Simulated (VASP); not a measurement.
TaN:

```xyz
2
Lattice="0.0000 2.2113 2.2113 2.2113 0.0000 2.2113 2.2113 2.2113 0.0000" Properties=species:S:1:pos:R:3 pbc="T T T"
Ta    2.2113    2.2113    2.2113
N     0.0000    0.0000    0.0000
```

The cell comes from a database or a generator and needn't be the stable form of this composition.

```yaml
Program: VASP 6.6.1
Task: relaxation of cell and atoms
Functional: PBEsol
Potentials_or_basis: VASP PAW PBE potentials, recommended
Cutoff: 300 eV
k_mesh: 16 × 16 × 16
Occupations: gaussian, width 0.1 eV
Spin: no spin polarisation
```

At the start: pressure -29.8 GPa; volume 10.81 Å³/atom.

Task: How do energy, volume and symmetry change on relaxing?

Result: After 5 steps the energy has fallen by 75.6 meV/atom and the volume is 10.05 Å³/atom (-7.1 %); space group Fm-3m (No. 225).

The path:
| step | energy change (eV) | largest force (eV/Å) | pressure (GPa) | volume (Å³) |
| --- | --- | --- | --- | --- |
| 1 | 0.0000 | 0.0000 | -29.83 | 21.63 |
| 2 | 1.7136 | 0.0000 | 173.62 | 15.92 |
| 3 | -0.1498 | 0.0000 | -3.26 | 20.24 |
| 4 | -0.1512 | 0.0000 | -0.78 | 20.13 |
| 5 | -0.1513 | 0.0000 | 0.00 | 20.10 |

Final structure:
```xyz
2
Lattice="0.0000 2.1579 2.1579 2.1579 0.0000 2.1579 2.1579 2.1579 0.0000" Properties=species:S:1:pos:R:3 pbc="T T T"
Ta    2.1579    2.1579    2.1579
N     0.0000    0.0000    0.0000
```

Caveat: the PAW data sets were made with another functional, which shifts forces and pressure a little.

Time and hardware: the PBEsol cell relaxation behind this (2 atoms in its input) took 34 s (wall time) on one MPI rank of Intel Xeon Platinum 8488C (Sapphire Rapids). Launch command: `mpirun -np 1 vasp_std > vasp.out`. The host was shared, so the time is rough.

Checking the settings:

There is a fault in the input of the VASP run above. ENCUT = 300 eV lies below the default cutoff (ENMAX) of the N potential. An incomplete basis shows most in the stress, where it acts as a false pressure (Pulay stress), and so also in a relaxed cell. The usual choice for stresses is about 1.3 times the largest ENMAX.

So the calculation was run again with this line in the INCAR, and nothing else changed:

```
ENCUT = 520
```

|  | first run | second run |
| --- | --- | --- |
| relaxed volume per atom (Å³) | 10.05 | 10.50 |
| relaxed length of the first cell vector (Å) | 3.052 | 3.097 |

With the change the relaxed volume per atom grows by 0.45 Å³ (4.5 %). As far as this setting goes, the second run's values are the better ones. The other settings and the input cell are as before, and weren't tested.

Both runs used VASP 6.6.1, the later one in a build with local bug fixes that don't change this comparison. The second took 42 s on one core of an Intel Xeon 6975P-C, on a shared host.
